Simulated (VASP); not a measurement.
Input of a VASP 6.6.1 run:

Contents of INCAR:

```
ALGO = Normal ; EDIFF = 1E-7
EDIFFG = -0.01 ; ENCUT = 500
GGA = PE ; GGA_COMPAT = False
IBRION = 2 ; ISIF = 3
ISMEAR = 0 ; LASPH = True
LCHARG = False ; LMAXMIX = 6
LREAL = False ; LWAVE = False
NELM = 200 ; NELMIN = 4
NSW = 100 ; PREC = Accurate
SIGMA = 0.1
```

File KPOINTS:

```
k-points
0
Gamma
  8 8 8
```

File POSCAR:

```
Tm2I3
1.0
    5.6968726300      0.0000000000      0.0000000000
    0.0000000000      5.6968726300      0.0000000000
    0.0000000000      0.0000000000      5.6968726300
Tm I
2 3
Direct
    0.5000000000      0.5000000000      0.5000000000
    0.0000000000      0.0000000000      0.0000000000
    0.5000000000      0.0000000000      0.0000000000
    0.0000000000      0.5000000000      0.0000000000
    0.0000000000      0.0000000000      0.5000000000
```

Potentials or basis: VASP PAW PBE potentials, release 64 (Tm_3, I), 4f in core.

Run with:

```console
$ cat potpaw_PBE.64/Tm_3/POTCAR potpaw_PBE.64/I/POTCAR > POTCAR
$ mpirun -np 1 vasp_std > vasp.out
```

(1) Predict the relaxed volume.

(2) Estimate the space group after relaxing (to 0.1 Å).

Answers

(1) 41.56 Å³/atom.

(2) Pm-3m (No. 221).

Caveat: the highest band isn't always empty, so the run may have too few bands; the run has no spin polarisation.

Cost: the PBE cell relaxation behind this (5 atoms in its input) needed 7.7 min of wall time on one MPI rank of Intel Xeon 6975P-C (Granite Rapids). The host was shared with other jobs, which can slow a run.

Refining the calculation:

There is a warning in the output of the VASP run above:

```
Your highest band is occupied at some k-points! Unless you are
performing a calculation for an insulator or semiconductor, without
unoccupied bands, you have included TOO FEW BANDS!! Please increase
the parameter NBANDS in file INCAR to ensure that the highest band
is unoccupied at all k-points. It is always recommended to include
a few unoccupied bands to accelerate the convergence of
molecular-dynamics runs (even for insulators or semiconductors),
since the presence of unoccupied bands improves wavefunction
prediction and helps to suppress 'band-crossings'.
```

With 23 bands the highest one wasn't always empty. A run without an empty band can't tell whether further states should be occupied, and if they should, its results are off.

The run was repeated with this line in the INCAR, and nothing else changed:

```
NBANDS = 33
```

The warning no longer appears.

|  | first run | second run |
| --- | --- | --- |
| relaxed volume per atom (Å³) | 41.56 | 41.56 |

Here the values hardly move, which could only be known by checking.

Both runs used VASP 6.6.1, the later one in a build with local bug fixes. The second took 7.2 min on one core of an Intel Xeon Platinum 8375C, on a shared host.
